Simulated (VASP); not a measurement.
# CdS (Fm-3m) in VASP: notebook

One crystal, CdS, is run at these levels: PBE; tasks: evGW0 quasiparticle levels, G0W0 quasiparticle levels.

Program: VASP 6.6.1. These are calculated values, not measurements. Logs are shortened: lines on timing, memory, paths and dates and some standing lists are left out, and cuts for length are marked.

## (1) Starting point

It takes space group Fm-3m (No. 225, cubic). The conventional cell has a = 5.506 Å, b = 5.506 Å, c = 5.506 Å, α = 90.00°, β = 90.00°, γ = 90.00°. Around Cd (site symmetry m-3m) lie 6 S at 2.75 Å. Around S (site symmetry m-3m) lie 6 Cd at 2.75 Å.

Measurements of this composition are mostly on another form, of space group No. 186.

## (2) EvGW0 quasiparticle levels, PBE

The input, POSCAR:

```
CdS
1.0
    0.0000000000      2.7532440000      2.7532440000
    2.7532440000      0.0000000000      2.7532440000
    2.7532440000      2.7532440000      0.0000000000
Cd S
1 1
Direct
    0.0000000000      0.0000000000      0.0000000000
    0.5000000000      0.5000000000      0.5000000000
```

The input, INCAR.step1:

```
ALGO     = Normal         # electronic algorithm
EDIFF    = 1E-8           # SCF threshold, eV
ENCUT    = 500            # plane-wave cutoff, eV
GGA      = PE             # functional
ISMEAR   = 0              # smearing method
LASPH    = True           # aspherical terms in the spheres
LCHARG   = False          # write CHGCAR
LREAL    = False          # projectors in reciprocal space
LWAVE    = True           # write WAVECAR
NELM     = 100            # most SCF steps
PREC     = Accurate       # precision mode
SIGMA    = 0.01           # smearing width, eV
```

The input, INCAR.step2:

```
ALGO     = Exact          # electronic algorithm
EDIFF    = 1E-8           # SCF threshold, eV
ENCUT    = 500            # plane-wave cutoff, eV
GGA      = PE             # functional
ISMEAR   = 0              # smearing method
ISTART   = 1            
LASPH    = True           # aspherical terms in the spheres
LCHARG   = False          # write CHGCAR
LOPTICS  = True           # frequency-dependent dielectric function
LREAL    = False          # projectors in reciprocal space
LWAVE    = True           # write WAVECAR
NBANDS   = 277            # bands
NELM     = 1              # most SCF steps
PREC     = Accurate       # precision mode
SIGMA    = 0.01           # smearing width, eV
```

The input, INCAR.step3:

```
ALGO     = EVGW0          # electronic algorithm
EDIFF    = 1E-8           # SCF threshold, eV
ENCUT    = 500            # plane-wave cutoff, eV
ENCUTGW  = 200            # cutoff of the response function
GGA      = PE             # functional
ISMEAR   = 0              # smearing method
ISTART   = 1            
LASPH    = True           # aspherical terms in the spheres
LCHARG   = False          # write CHGCAR
LREAL    = False          # projectors in reciprocal space
LWAVE    = False          # write WAVECAR
NBANDS   = 277            # bands
NBANDSGW = 17           
NELMGW   = 4            
NOMEGA   = 48             # frequency points
PREC     = Accurate       # precision mode
PRECFOCK = Fast         
SIGMA    = 0.01           # smearing width, eV
```

The input, KPOINTS:

```
k-points
0
Gamma
  4 4 4
```

Potentials or basis: VASP PAW PBE potentials, release 64 (Cd_GW, S_GW).

On the command line:

```sh
> cat potpaw_PBE.64/Cd_GW/POTCAR potpaw_PBE.64/S_GW/POTCAR > POTCAR
> cp INCAR.step1 INCAR
> mpirun -np 1 vasp_std > vasp.out
> cp INCAR.step2 INCAR
> mpirun -np 1 vasp_std > vasp.out
> cp INCAR.step3 INCAR
> mpirun -np 1 vasp_std > vasp.out
```

OUTCAR:

```text
EDIFF = 1E-8
   ENCUT = 500
   ENCUTGW = 200
   GGA = PE
   ISMEAR = 0
   ISTART = 1
   LASPH = True
   LREAL = False
   NELMGW = 4
   PREC = Accurate
   PRECFOCK = Fast

 ion  position               nearest neighbor table
   1  0.000  0.000  0.000-   2 2.75   2 2.75   2 2.75   2 2.75   2 2.75   2 2.75
   2  0.500  0.500  0.500-   1 2.75   1 2.75   1 2.75   1 2.75   1 2.75   1 2.75

  LATTYP: Found a face centered cubic cell.
 ALAT       =     5.5064880000

  Lattice vectors:

 A1 = (   0.0000000000,   2.7532440000,   2.7532440000)
 A2 = (   2.7532440000,   0.0000000000,   2.7532440000)
 A3 = (   2.7532440000,   2.7532440000,   0.0000000000)

Analysis of symmetry for initial positions (statically):
=====================================================================
 Subroutine PRICEL returns:
 Original cell was already a primitive cell.

 Routine SETGRP: Setting up the symmetry group for a
 face centered cubic supercell.

 Subroutine GETGRP returns: Found 48 space group operations
 (whereof 48 operations were pure point group operations)
 out of a pool of 48 trial point group operations.

The static configuration has the point symmetry O_h .

Analysis of symmetry for dynamics (positions and initial velocities):
=====================================================================
 Subroutine PRICEL returns:
 Original cell was already a primitive cell.

 Routine SETGRP: Setting up the symmetry group for a
 face centered cubic supercell.

 Subroutine GETGRP returns: Found 48 space group operations
 (whereof 48 operations were pure point group operations)
 out of a pool of 48 trial point group operations.

The dynamic configuration has the point symmetry O_h .

 Subroutine INISYM returns: Found 48 space group operations
 (whereof 48 operations are pure point group operations),
 and found     1 'primitive' translations

----------------------------------------------------------------------------------------

                                     Primitive cell

  volume of cell :      41.7411

  direct lattice vectors                    reciprocal lattice vectors
     0.000000000  2.753244000  2.753244000    -0.181603955  0.181603955  0.181603955
     2.753244000  0.000000000  2.753244000     0.181603955 -0.181603955  0.181603955
     2.753244000  2.753244000  0.000000000     0.181603955  0.181603955 -0.181603955

  length of vectors
     3.893675005  3.893675005  3.893675005     0.314547277  0.314547277  0.314547277

  position of ions in fractional coordinates (direct lattice)
     0.000000000  0.000000000  0.000000000
     0.500000000  0.500000000  0.500000000

  ion indices of the primitive-cell ions
   primitive index   ion index
                 1           1
                 2           2

----------------------------------------------------------------------------------------

 KPOINTS: k-points

Automatic generation of k-mesh.
 Grid dimensions read from file:
 generate k-points for:    4    4    4

 Generating k-lattice:

  Cartesian coordinates                     Fractional coordinates (reciprocal lattice)
    -0.045400989  0.045400989  0.045400989     0.250000000  0.000000000  0.000000000
     0.045400989 -0.045400989  0.045400989     0.000000000  0.250000000  0.000000000
     0.045400989  0.045400989 -0.045400989     0.000000000  0.000000000  0.250000000

  Length of vectors
     0.078636819  0.078636819  0.078636819

  Shift w.r.t. Gamma in fractional coordinates (k-lattice)
     0.000000000  0.000000000  0.000000000

 Subroutine IBZKPT returns following result:
 ===========================================

 Found      8 irreducible k-points:

 Following reciprocal coordinates:
            Coordinates               Weight
  0.000000  0.000000  0.000000      1.000000
  0.250000  0.000000  0.000000      8.000000
  0.500000  0.000000  0.000000      4.000000
  0.250000  0.250000  0.000000      6.000000
  0.500000  0.250000  0.000000     24.000000
 -0.250000  0.250000  0.000000     12.000000
  0.500000  0.500000  0.000000      3.000000
 -0.250000  0.500000  0.250000      6.000000
   k-points           NKPTS =      8   k-points in BZ     NKDIM =     64   number of bands    NBANDS=    277
   number of dos      NEDOS =    301   number of ions     NIONS =      2
   total plane-waves  NPLWV =  21952
   dimension x,y,z NGX =    28 NGY =   28 NGZ =   28
   dimension x,y,z NGXF=    56 NGYF=   56 NGZF=   56
   ions per type =               1   1
   NGX,Y,Z   is equivalent  to a cutoff of  11.95, 11.95, 11.95 a.u.
   NGXF,Y,Z  is equivalent  to a cutoff of  23.91, 23.91, 23.91 a.u.
 SYSTEM =  unknown system
   PREC   = accura    normal or accurate (medium, high low for compatibility)
   ISTART =      1    job   : 0-new  1-cont  2-samecut
   ICHARG =      0    charge: 1-file 2-atom 10-const
   ISPIN  =      1    spin polarized calculation?
   LNONCOLLINEAR =      F non collinear calculations
   LSORBIT =      F    spin-orbit coupling
   LASPH  =      T    aspherical Exc in radial PAW
   ENCUT  =  500.0 eV  36.75 Ry    6.06 a.u.   7.10  7.10  7.10*2*pi/ulx,y,z
   NELM   =     60;   NELMIN=  2; NELMDL=  0     # of ELM steps
   EDIFF  = 0.1E-07   stopping-criterion for ELM
   LREAL  =      F    real-space projection
   EDIFFG = 0.1E-06   stopping-criterion for IOM
   NSW    =      0    number of steps for IOM
   IBRION =     -1    ionic relax: 0-MD 1-quasi-New 2-CG
   NFREE  =      0    steps in history (QN), initial steepest desc. (CG)
   ISIF   =      0    stress and relaxation
   ISYM   =      3    0-nonsym 1-usesym 2-fastsym
   POTIM  = 0.5000    time-step for ionic-motion
   TEBEG  =    0.0;   TEEND  =   0.0 temperature during run
   PSTRESS=    0.0 pullay stress
   NELECT =      18.0000    total number of electrons
   NUPDOWN=      -1.0000    fix difference up-down
   EMIN   =  10.00;   EMAX   =-10.00  energy-range for DOS
   EFERMI =   0.00;   METHOD = LEGACY
   ISMEAR =     0;   SIGMA  =   0.01  broadening in eV -4-tet -1-fermi 0-gaus
   EFERMI_NEDOS =   21; number of points for ismear=-14 and -15
   IALGO  =     38    algorithm
   IMIX   =      4    mixing-type and parameters
     AMIX     =   0.40;   BMIX     =  1.00
     AMIX_MAG =   1.60;   BMIX_MAG =  1.00
  volume/ion in A,a.u.               =      20.87       140.84
  Fermi-wavevector in a.u.,A,eV,Ry     =   1.236833  2.337275 20.813583  1.529755
  Thomas-Fermi vector in A             =   2.371425
   LORBIT       =      0    0 simple, 1 ext, 2 COOP (PROOUT), +10 PAW based schemes
   GGA     = PE    functional components
   LHFCALC =     T    Hartree Fock is set to
   PRECFOCK=fast      Normal, Fast or Accurate (Low or Medium for compatibility)
   ENCUT4O =  -1.0   cutoff for four orbital integrals eV
   NKREDX  =     1    reduce k-point grid by
   NKREDY  =     1    reduce k-point grid by
   NKREDZ  =     1    reduce k-point grid by
   AEXX    =    1.0000 exact exchange contribution
   HFSCREEN=    0.0000 screening length (either q_TF or 0.3 A-1)
   HFSCREENC=   0.0000 screening length for correlation (either q_TF or 0.3 A-1)
   ENCUTFOCK=  -1.0 apply spherical cutoff to Coloumb kernel
   IVDW    =     0    specifies the selected vdW correction
   LEPSILON=     F    determine dielectric tensor
   LRPA    =     F    only Hartree local field effects (RPA)
   LRPAFORCE           =     F    calculate RPA forces
   ENCUTGW             = 200.0    cutoff for response function in eV
   ENCUTGWSOFT         = 160.0    soft cutoff for Coulomb kernel in GW response function in eV
   ENCUTLF             =  -1.0    cutoff for local field effects
   NELMGW              =     4    number of iterations in solving QP/BSE equation
   NELMHF              =     1    number of iterations in the inner HF iteration
   NKREDLFX            =     1    NKREDLFY  =   1   NKREDLFZ  =   1
 non-spin polarized calculation
 Gauss-broadening in eV      SIGMA  =   0.01
  energy-cutoff  :      500.00
  volume of cell :       41.74
 maximum number of plane-waves:      1068
  NGX = 16; NGY = 16; NGZ = 16
   NGX = 15   NGY = 15   NGZ = 15
 maximum number of plane-waves:       290

 QP shifts <psi_nk| G(iteration)W_0 |psi_nk>: iteration 1
 for sc-GW calculations column KS-energies equals QP-energies in previous step
 and V_xc(KS)=  KS-energies - (<T + V_ion + V_H > + <T+V_H+V_ion>^1  + <V_x>^1)

 k-point   1 :       0.0000    0.0000    0.0000
  band No.  KS-energies  QP-energies   sigma(KS)   V_xc(KS)     V^pw_x(r,r')   Z            occupation Imag(sigma)

      1      -8.3090      -8.8140     -13.4899     -12.6925     -20.6592       0.6333       2.0000       0.9625
      2      -3.2907      -5.3179     -18.2433     -15.3694     -23.1284       0.7054       2.0000       0.0688
      3      -3.2907      -5.3179     -18.2433     -15.3694     -23.1284       0.7054       2.0000       0.0688
      4      -3.2907      -5.3179     -18.2433     -15.3694     -23.1284       0.7054       2.0000       0.0688
      5      -3.2880      -5.3269     -18.3742     -15.5027     -23.3778       0.7101       2.0000       0.1206
      6      -3.2880      -5.3269     -18.3742     -15.5027     -23.3778       0.7101       2.0000       0.1206
[... 144 lines left out ...]
      4      -3.2848      -5.2961     -18.1167     -15.2705     -22.9943       0.7066       2.0000       0.0776
      5      -3.0355      -5.1008     -18.5631     -15.6545     -23.4429       0.7100       2.0000       0.0691
      6      -2.5567      -4.4535     -18.4530     -15.8097     -23.3713       0.7176       2.0000       0.1342
[... 9 lines left out ...]
     16      18.6790      18.9480     -11.1016     -11.4670      -4.5191       0.7362       0.0000      -0.6345
     17      19.9573      20.2311     -11.2570     -11.6168      -4.6817       0.7610       0.0000      -0.8196

 QP shifts <psi_nk| G(iteration)W_0 |psi_nk>: iteration 2

 k-point   1 :       0.0000    0.0000    0.0000
  band No. old QP-enery  QP-energies   sigma(KS)   T+V_ion+V_H  V^pw_x(r,r')   Z            occupation Imag(sigma)

      1      -8.8140      -9.0395     -13.5497       4.3835     -20.6592       0.6402       2.0000       0.8991
      2      -5.3179      -5.8707     -18.1804      12.0787     -23.1284       0.7052       2.0000       0.0592
      3      -5.3179      -5.8707     -18.1804      12.0787     -23.1284       0.7052       2.0000       0.0592
      4      -5.3179      -5.8707     -18.1804      12.0787     -23.1284       0.7052       2.0000       0.0592
      5      -5.3269      -5.8489     -18.2833      12.2147     -23.3778       0.7037       2.0000       0.1216
      6      -5.3269      -5.8489     -18.2833      12.2147     -23.3778       0.7037       2.0000       0.1216
[... 144 lines left out ...]
      4      -5.2961      -5.8395     -18.0518      11.9857     -22.9943       0.7058       2.0000       0.0715
      5      -5.1008      -5.6408     -18.4838      12.6189     -23.4429       0.7068       2.0000       0.0604
      6      -4.4535      -4.9224     -18.3608      13.2530     -23.3713       0.7167       2.0000       0.1557
[... 9 lines left out ...]
     16      18.9480      18.9809     -11.1534      30.1460      -4.5191       0.7382       0.0000      -0.6550
     17      20.2311      20.2598     -11.3051      31.5741      -4.6817       0.7563       0.0000      -0.8487

 QP shifts <psi_nk| G(iteration)W_0 |psi_nk>: iteration 3

 k-point   1 :       0.0000    0.0000    0.0000
  band No. old QP-enery  QP-energies   sigma(KS)   T+V_ion+V_H  V^pw_x(r,r')   Z            occupation Imag(sigma)

      1      -9.0395      -9.1178     -13.5453       4.3835     -20.6592       0.6401       2.0000       0.8968
      2      -5.8707      -6.0189     -18.1598      12.0787     -23.1284       0.7047       2.0000       0.0576
      3      -5.8707      -6.0189     -18.1598      12.0787     -23.1284       0.7047       2.0000       0.0576
      4      -5.8707      -6.0189     -18.1598      12.0787     -23.1284       0.7047       2.0000       0.0576
      5      -5.8489      -5.9902     -18.2644      12.2147     -23.3778       0.7035       2.0000       0.1237
      6      -5.8489      -5.9902     -18.2644      12.2147     -23.3778       0.7035       2.0000       0.1237
[... 144 lines left out ...]
      4      -5.8395      -5.9849     -18.0309      11.9857     -22.9943       0.7066       2.0000       0.0714
      5      -5.6408      -5.7863     -18.4652      12.6189     -23.4429       0.7078       2.0000       0.0590
      6      -4.9224      -5.0445     -18.3458      13.2530     -23.3713       0.7165       2.0000       0.1610
[... 9 lines left out ...]
     16      18.9809      18.9828     -11.1626      30.1460      -4.5191       0.7380       0.0000      -0.6594
     17      20.2598      20.2619     -11.3115      31.5741      -4.6817       0.7522       0.0000      -0.8537

 QP shifts <psi_nk| G(iteration)W_0 |psi_nk>: iteration 4

 k-point   1 :       0.0000    0.0000    0.0000
  band No. old QP-enery  QP-energies   sigma(KS)   T+V_ion+V_H  V^pw_x(r,r')   Z            occupation Imag(sigma)

      1      -9.1178      -9.1430     -13.5406       4.3835     -20.6592       0.6384       2.0000       0.8991
      2      -6.0189      -6.0600     -18.1559      12.0787     -23.1284       0.7051       2.0000       0.0570
      3      -6.0189      -6.0600     -18.1559      12.0787     -23.1284       0.7051       2.0000       0.0570
      4      -6.0189      -6.0600     -18.1559      12.0787     -23.1284       0.7051       2.0000       0.0570
      5      -5.9902      -6.0264     -18.2563      12.2147     -23.3778       0.7038       2.0000       0.1251
      6      -5.9902      -6.0264     -18.2563      12.2147     -23.3778       0.7038       2.0000       0.1251
[... 143 lines left out ...]
      3      -5.9849      -6.0259     -18.0286      11.9857     -22.9943       0.7065       2.0000       0.0711
      4      -5.9849      -6.0259     -18.0286      11.9857     -22.9943       0.7065       2.0000       0.0711
      5      -5.7863      -5.8262     -18.4616      12.6189     -23.4429       0.7081       2.0000       0.0585
      6      -5.0445      -5.0751     -18.3402      13.2530     -23.3713       0.7166       2.0000       0.1628
[... 9 lines left out ...]
     16      18.9828      18.9821     -11.1641      30.1460      -4.5191       0.7379       0.0000      -0.6602
     17      20.2619      20.2617     -11.3125      31.5741      -4.6817       0.7520       0.0000      -0.8548
```

Wall time 21 min (1 thread of Intel Xeon Platinum 8488C (Sapphire Rapids), shared host); peak memory 0.63 GiB.

What came out:

```
Band gap on the k mesh, mean-field level : 0.21 eV, indirect (least direct gap 1.52 eV)
Quasiparticle gap                        : 0.95 eV
Least direct quasiparticle gap           : 2.25 eV
```

Mean-field levels at points of the mesh, in eV from the valence-band top:
| k point | band 5 | band 6 | band 7 | band 8 | band 9 | band 10 | band 11 | band 12 | band 13 |
| --- | --- | --- | --- | --- | --- | --- | --- | --- | --- |
| (0.00, 0.00, 0.00) | -7.64 | -7.64 | -0.71 | -0.71 | -0.71 | 0.81 | 9.15 | 9.15 | 9.15 |
| (0.50, 0.00, 0.00) | -7.45 | -7.45 | -4.78 | 0.00 | 0.00 | 3.49 | 5.86 | 5.86 | 6.64 |
| (0.50, 0.50, 0.00) | -7.39 | -6.73 | -4.12 | -2.07 | -2.07 | 0.21 | 6.03 | 9.69 | 11.07 |

Quasiparticle gap after each update of the energies (eV): 0.82, 0.93, 0.95, 0.95

Caveat: the k mesh is coarse (spacing up to 0.49 Å⁻¹), so the values aren't converged; screening cutoff and mesh are small and nothing is extrapolated, so the quasiparticle values aren't converged.

(Continued in part 2 of 3.)

A second look at the settings:

The output of one of the VASP runs behind these results (CdS, GW on PBE, 4×4×4 mesh) holds a warning:

```
Automatic setting of frequency mesh for GW failed. Frequency mesh
properly not suitable for determining QP energies. Consider
increasing number of kpoints.
```

The frequency grid, with NOMEGA = 48 and OMEGAMAX left to VASP, is too coarse for a Kohn–Sham gap of 0.21 eV. The warning speaks of k-points, but it appears when OMEGAMAX/NOMEGA is more than about half the Kohn–Sham gap, and a denser frequency grid ends it on the same k mesh.

So the calculation was run again with these lines in the INCAR, all else as before:

```
NOMEGA = 320
OMEGAMAX = 30
```

The warning no longer appears. A third run, with NOMEGA = 480, tests whether that is enough.

|  | first run | second run | third run |
| --- | --- | --- | --- |
| quasiparticle gap (eV) | 0.95 | 0.99 | 0.98 |
| least direct quasiparticle gap (eV) | 2.25 | 2.27 | 2.25 |

Here the coarse grid did little harm: the three values of the gap lie within 0.04 eV, and those of the direct gap within 0.02 eV. That could only be known by checking. The k mesh, the bands and the response cutoff are unchanged, so this says nothing about their convergence.

All runs used VASP 6.6.1, the later ones in a build with local bug fixes that don't change this comparison. The second took 27 min on one core of an Intel Xeon 6975P-C, on a shared host.
